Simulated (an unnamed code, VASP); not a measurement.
# Cross-check of CsPbCl3 between VASP and the unnamed code, part 2 of 2

One calculation is typed for both programs; each brings its own data sets. How far apart do they land? The cell is taken from a series of runs on this material, whose earlier steps may have relaxed, scaled, displaced or heated it; both programs get it as it stands.

VASP 6.6.1 and the unnamed code.

So far: The structure; VASP: dielectric response, PBEsol.

**3. The unnamed code: dielectric response, PBEsol**

Level of this step: the unnamed code beside VASP: Kohn-Sham DFT, plane waves, PBEsol (unnamed code).

The unnamed code runs on its default PAW (the set named soft_2) files.

The same cell, functional and mesh now go to the unnamed code, which takes its cutoff from its data sets.

Contents of input.yaml:

```yaml
crystal:
  lattice:
    - [5.605, 0.0, 0.0]
    - [0.0, 5.605, 0.0]
    - [0.0, 0.0, 5.605]
  atoms:
    - { symbol: Cs, position: [0.0, 0.0, 0.0] }
    - { symbol: Pb, position: [0.5, 0.5, 0.5] }
    - { symbol: Cl, position: [0.5, 0.5, 0.0] }
    - { symbol: Cl, position: [0.0, 0.5, 0.5] }
    - { symbol: Cl, position: [0.5, 0.0, 0.5] }
kpoints:
  mp_grid: { grid: [4, 4, 4] }
hamiltonian:
  xc: pbesol
scf:
  occupations: { method: fixed }
dielectric: {}
```

The run is started by

```console
dft run input.yaml --threads 4 --pin off --max-ram 7372MiB --backend cpu --events-out ev --progress --plain --runs-dir out
```

Numbers of over 12 decimals in the logs are rounded to 6 here.

The program printed:

```text
Engine: dft, aarch64-unknown-linux-gnu
Pseudopotentials: kind: paw
Pseudopotential: Cs, paw, valence charge 9, recommended cutoff 420 eV (normal), Cs.paw
Pseudopotential: Pb, paw, valence charge 14, recommended cutoff 420 eV (normal), Pb.paw
Pseudopotential: Cl, paw, valence charge 7, recommended cutoff 420 eV (normal), Cl.paw
Functional definition: PBEsol
  exchange = pbesol_x
  correlation = pbesol_c
Crystal: 5 atoms, lattice volume = 176.087 Å³
Basis set: ecut = 420 eV, 3407 PW (Γ), exchange–correlation on 80×80×80 points (8 copies of the dense FFT grid, shifted against one another)
Bands: 27, of which v1, the nominal top of the filled ones, is band 22 counted from 1 (21 counted from 0)
Symmetry: 48 space group operations
k-points: 18 of 64 (irreducible under 8 space group operations, time reversal used)
Non-local potential: Cs, projectors of the file, l = 0: 3, l = 1: 2, l = 2: 2, l = 3: 2
Non-local potential: Pb, projectors of the file, l = 0: 2, l = 1: 2, l = 2: 2, l = 3: 2
Non-local potential: Cl, projectors of the file, l = 0: 2, l = 1: 2, l = 2: 2
PAW form: soft (Blöchl's): semilocal exchange-correlation on the pseudo side does not see the compensation charge
PAW frozen core: Cs, regenerated for the run's functional, and the local potential with it (the file was generated under x = pbe(κ = 0.804, μ = 0.219515), c = pbe(β = 0.066725))
PAW frozen core: Pb, regenerated for the run's functional, and the local potential with it (the file was generated under x = pbe(κ = 0.804, μ = 0.219515), c = pbe(β = 0.066725))
PAW frozen core: Cl, regenerated for the run's functional, and the local potential with it (the file was generated under x = pbe(κ = 0.804, μ = 0.219515), c = pbe(β = 0.066725))
PAW one-centre angular grid: Cs, 194 points (default); XC on 64 Gauss nodes
PAW one-centre angular grid: Pb, 590 points (default); XC on 64 Gauss nodes
PAW one-centre angular grid: Cl, 110 points (default); XC on 64 Gauss nodes
Initial density: superposition of atomic densities (neutral atoms: chi_scale 0, normalization atom), corrected by the library's trained network
Initial wavefunctions: pseudopotential atomic-orbital guess
Functional: x = pbesol(κ = 0.804, μ = 0.123457), c = pbesol(β = 0.046)
SCF iter   1: F=—  HF=-20530.607594 eV  |F-HF|=—  |Δ(HF+E_count)|=         —  Δρ=2.92e-3  dr2=2.36e-2  ethr=1.77e-3  ⟨swp⟩=4.9  Hψ=2025  notcnv=0  defer=45
preconditioner: auto → Resta (q_TF=auto, 2.165 Å⁻¹)  ε∞=2.9  [insulator: Δε(μ)=1.740 eV  Ē_g=13.114 eV  n_scr=26 (ndim 8)  ℏωp=18.1 eV  f_vac=0.062  ε∞_Penn≈2.9]
SCF iter   2: F=—  HF=-20530.599964 eV  |F-HF|=—  |Δ(HF+E_count)|=   7.63e-3  Δρ=9.79e-4  dr2=1.93e-3  ethr=5.37e-5  ⟨swp⟩=2.2  Hψ=849  notcnv=0  defer=53
SCF iter   3: F=—  HF=-20530.599686 eV  |F-HF|=—  |Δ(HF+E_count)|=   2.79e-4  Δρ=3.24e-4  dr2=1.50e-4  ethr=4.39e-6  ⟨swp⟩=2.0  Hψ=875  notcnv=0  defer=52
SCF iter   4: F=—  HF=-20530.599746 eV  |F-HF|=—  |Δ(HF+E_count)|=   6.07e-5  Δρ=8.33e-5  dr2=1.43e-5  ethr=3.41e-7  ⟨swp⟩=2.2  Hψ=842  notcnv=0  defer=50
SCF iter   5: F=—  HF=-20530.599751 eV  |F-HF|=—  |Δ(HF+E_count)|=   5.11e-6  Δρ=1.65e-5  dr2=5.04e-7  ethr=3.25e-8  ⟨swp⟩=2.0  Hψ=692  notcnv=0  defer=34
SCF iter   6: F=—  HF=-20530.599756 eV  |F-HF|=—  |Δ(HF+E_count)|=   5.12e-6  Δρ=1.95e-6  dr2=1.11e-8  ethr=1.15e-9  ⟨swp⟩=2.0  Hψ=864  notcnv=0  defer=26
SCF iter   7: F=—  HF=-20530.599756 eV  |F-HF|=—  |Δ(HF+E_count)|=   1.32e-8  Δρ=5.24e-7  dr2=6.38e-10  ethr=2.52e-11  ⟨swp⟩=2.1  Hψ=765  notcnv=0  defer=26
SCF iter   8: F=-20530.599756 eV  HF=-20530.599756 eV  |F-HF|=4.37e-11  |Δ(HF+E_count)|=  6.44e-10  Δρ=1.01e-7  dr2=2.21e-11  ethr=1.00e-12  ⟨swp⟩=11.2  Hψ=2310  notcnv=0
SCF 1 converged in 8 iterations: F = -20530.599756 eV  dr2 = 2.21e-11
  greatest PAW one-centre occupation: 0.983 electrons in one spin orbital (limit 2), on the Pb atom at site 1 (counted from 0), in its partial waves of l = 2
DFPT response loops at Γ: preconditioner auto → Resta (q_TF=auto, 2.165 Å⁻¹)  ε∞=5.8 (no band partly filled); β = 1.00, the filter's whole step (`scf.mixing.beta` (0.50) is not read by the response loops at its default; to damp them type it under 1.00, their step now; it binds the ground state too); Broyden in place of MSR1
── the response to a field inside a basis, on 10×10×10 k-points: an SCF that follows is theirs, and a resumed run solves both again ──
Bands: 23, of which v1, the nominal top of the filled ones, is band 22 counted from 1 (21 counted from 0)
k-points: 35 of 1000
Initial density: handed on by an earlier stage of this run
Initial wavefunctions: pseudopotential atomic-orbital guess (no wavefunctions were taken with the density)
Eigensolver: Dense (35 Hₖ)
SCF iter   1: F=—  HF=-20530.614245 eV  |F-HF|=—  |Δ(HF+E_count)|=         —  Δρ=4.11e-4  dr2=2.84e-4  ethr=1.00e-1
preconditioner: auto → Resta (q_TF=auto, 2.165 Å⁻¹)  ε∞=3.3  [insulator: Δε(μ)=2.099 eV  Ē_g=11.850 eV  n_scr=26 (ndim 8)  ℏωp=18.1 eV  f_vac=0.060  ε∞_Penn≈3.3]
SCF iter   2: F=—  HF=-20530.614181 eV  |F-HF|=—  |Δ(HF+E_count)|=   6.49e-5  Δρ=1.92e-4  dr2=4.72e-5  ethr=6.46e-7
SCF iter   3: F=—  HF=-20530.614171 eV  |F-HF|=—  |Δ(HF+E_count)|=   9.15e-6  Δρ=4.13e-5  dr2=3.53e-6  ethr=1.07e-7
SCF iter   4: F=—  HF=-20530.614171 eV  |F-HF|=—  |Δ(HF+E_count)|=   5.92e-7  Δρ=6.92e-6  dr2=1.78e-7  ethr=8.02e-9
SCF iter   5: F=-20530.614171 eV  HF=-20530.614171 eV  |F-HF|=8.37e-11  |Δ(HF+E_count)|=  2.51e-10  Δρ=1.84e-6  dr2=1.29e-8  ethr=4.04e-10
SCF 1 converged in 5 iterations: F = -20530.614171 eV  dr2 = 1.29e-8
DFPT response loops at Γ: preconditioner auto → Resta (q_TF=auto, 2.165 Å⁻¹)  ε∞=5.3 (no band partly filled); β = 1.00, the filter's whole step (`scf.mixing.beta` (0.50) is not read by the response loops at its default; to damp them type it under 1.00, their step now; it binds the ground state too); Broyden in place of MSR1
WARN: field response: inside a basis, on 10×10×10 points, no mesh in reach settles it: take ε∞, Z* and everything formed from them with what they may err, as stated (eps_inf_uncertainty, zstar_uncertainty_e), and compare with field_mesh: kpoints on a denser kpoints.mp_grid
SCF converged after 8 iterations
Free energy (F): -20530.599756 eV
Harris-Foulkes:  -20530.599756 eV  (|F-HF|=4.37e-11)
Internal energy: -20530.599756 eV  (E = F + TS)
E sigma→0 (E₀):  -20530.599756 eV
Fermi energy:    4.023108 eV
--- Per-component energies (eV) ---
  E_band       = -237.580343
  E_kinetic    = 911.617164
  E_local      = -2669.505020  (includes V_loc(G=0)·N_el)
  E_nonlocal   = 470.253641
  E_hartree    = 1008.434238
  E_xc         = -710.522943
  E_vxc        = -623.741022  (∫ρ·V_xc dr)
  E_paw        = -17161.119431  (= ΣΔE_a)
  E_vpaw       = -343.074026  (= ΣTr[D̂ρ^β])
  E_aug_tail   = 0.000326  (compensation charges beyond the density's cutoff)
  E_ewald      = -2380.199303
  E_core_change = 0.441573  (= ΣΔE_core)
  E_smearing   = -0.000000  (= −TS)
  E_closure    = 0.000000  (closes the sum)
  Σ components = -20530.599756   (vs F -20530.599756, Δ=0.00e0)
--- Band table (eV; the first three rows and the last of 18) ---
  k-point 0: bands = [... 18 lower, 1.3825, 1.4918, 1.4918, 1.4918, 7.2262, 8.2189, 8.2189, 9.1082, ... 1 higher]
  k-point 1: bands = [... 18 lower, 1.3312, 1.4355, 1.4355, 1.5830, 7.7419, 8.5515, 8.6319, 8.7715, ... 1 higher]
  k-point 2: bands = [... 18 lower, 1.2803, 1.3787, 1.3787, 2.3275, 6.9353, 8.6060, 9.1503, 9.2553, ... 1 higher]
  k-point 17: bands = [... 18 lower, 1.8192, 1.8192, 1.8192, 4.0231, 5.8178, 5.8178, 5.8178, 8.9923, ... 1 higher]
--- Dielectric response (ions clamped): 3 representative field directions + reference, inside a basis on a mesh of 1000 k-points (Σ response iterations 12) ---
  ε∞ (high-frequency dielectric tensor):
        4.071270     0.000000     0.000000
        0.000000     4.071270     0.000000
        0.000000     0.000000     4.071270
  Born effective charges Z* (e; rows j = field, columns β = displacement):
    site 0:
         1.32325    0.00000    0.00000
        -0.00000    1.32325    0.00000
         0.00000   -0.00000    1.32325
    site 1:
         3.96087    0.00000    0.00000
        -0.00000    3.96087    0.00000
         0.00000   -0.00000    3.96087
    site 2:
        -0.72212   -0.00000   -0.00000
         0.00000   -0.72212    0.00000
         0.00000   -0.00000   -3.83987
    site 3:
        -3.83987    0.00000    0.00000
        -0.00000   -0.72212   -0.00000
        -0.00000    0.00000   -0.72212
    site 4:
        -0.72212   -0.00000    0.00000
        -0.00000   -3.83987    0.00000
         0.00000   -0.00000   -0.72212
  Z* charge neutrality: 2.920e-3 e pre-enforcement
  solved inside a basis spanned on kpoints, on 10×10×10 k-points, which do not settle them: ε∞ is read to err by 4.2e-2, Z* by 5.3e-2 e (field_mesh: kpoints solves on kpoints); Z* is corrected for what the basis lacks
```

Elapsed: 25 s, on 4 threads of Arm Neoverse V2, shared host; peak memory 0.79 GiB.

In the SCF lines HF is the Harris–Foulkes energy and dr2 the Hartree energy of the density residual, in eV; the loop may stop once dr2 is under the threshold and the program's other checks hold. Hψ counts applications of the Hamiltonian.

**4. Side by side**

Known differences besides the potentials themselves: fixed occupations in the unnamed code, narrow Gaussian smearing in VASP; VASP's response is taken on the typed mesh, the unnamed code refines its own for the field response alone; the cutoff is 420 eV in the unnamed code and 400 eV in VASP; the unnamed code makes its cores anew for this functional, VASP keeps those of its PBE data sets. Total energies have different zeros and are not compared.

Both answers:

| quantity | unnamed code | VASP | difference |
| --- | --- | --- | --- |
| ε∞ xx | 4.07 | 4.87 | -16.38 % |
| ε∞ yy | 4.07 | 4.87 | -16.38 % |
| ε∞ zz | 4.07 | 4.87 | -16.38 % |

**5. What came out**

```
difference in ε∞ xx (dielectric response, PBEsol) : -16 %
```

The difference in ε∞ xx is -16 % (dielectric response, PBEsol), beyond the 5 % picked in this series as the mark of a large difference. What causes the difference of the dielectric response, PBEsol pair stays open here. How closely two codes agree says nothing of how well the functional describes the real material.

**Going back: too coarse a k mesh for the dielectric tensor**

The run discussed here is shown in an earlier part, not in this one.

The dielectric tensor of VASP's dielectric run of CsPbCl3 at PBEsol comes from a 4×4×4 mesh. It converges far more slowly with the k mesh than the energy does, because the transitions with the least energy weigh most and often lie in a small part of the zone. VASP doesn't warn of that, so only denser meshes can show it.

The rerun has a denser mesh.

KPOINTS:

```
Automatic mesh
0
Gamma
16 16 16
0 0 0
```

Before and after:

| run | k mesh | ε∞ xx |
| --- | --- | --- |
| first run | 4×4×4 | 4.869 |
| the same again | 4×4×4 | 4.869 |
| test | 6×6×6 | 4.271 |
| test | 8×8×8 | 4.130 |
| test | 12×12×12 | 4.087 |
| rerun | 16×16×16 | 4.084 |

The last two rows agree within 0.003 in ε∞, so these results are converged in this setting to about that. The first run was on 2 MPI ranks of Intel Xeon 6975P-C (Granite Rapids), shared host. The new runs used another build of VASP 6.6.1, on 8 MPI ranks of AMD EPYC (Zen 3) in a virtual machine, shared host.

ε∞ xx goes from 4.869 to 4.084 (-16.1 %). The new values replace the first ones. The other numbers above are still those of the first settings.

Beside the unnamed code, whose run is unchanged and keeps its own mesh (differences are the unnamed code less VASP):

| quantity | unnamed code | VASP, first | VASP, rerun | difference, first | difference, rerun |
| --- | --- | --- | --- | --- | --- |
| ε∞ xx | 4.071 | 4.869 | 4.084 | -0.798 | -0.013 |

The rerun lies closer to the unnamed code, so VASP's set-up was at least part of the first difference there.

[Lines on the potential files, build, host, timing and source positions are cut from VASP's logs without a mark.]

[Logs are printed without paths, hosts, clocks, repeated set-up lines and the standing remarks that a program may print on its own settings, such as how far it seeks lower states.]

[Hosts, paths, dates, database ids (printed as entryN), source tags and the programs' standing remarks are cut or masked in the printed files.]
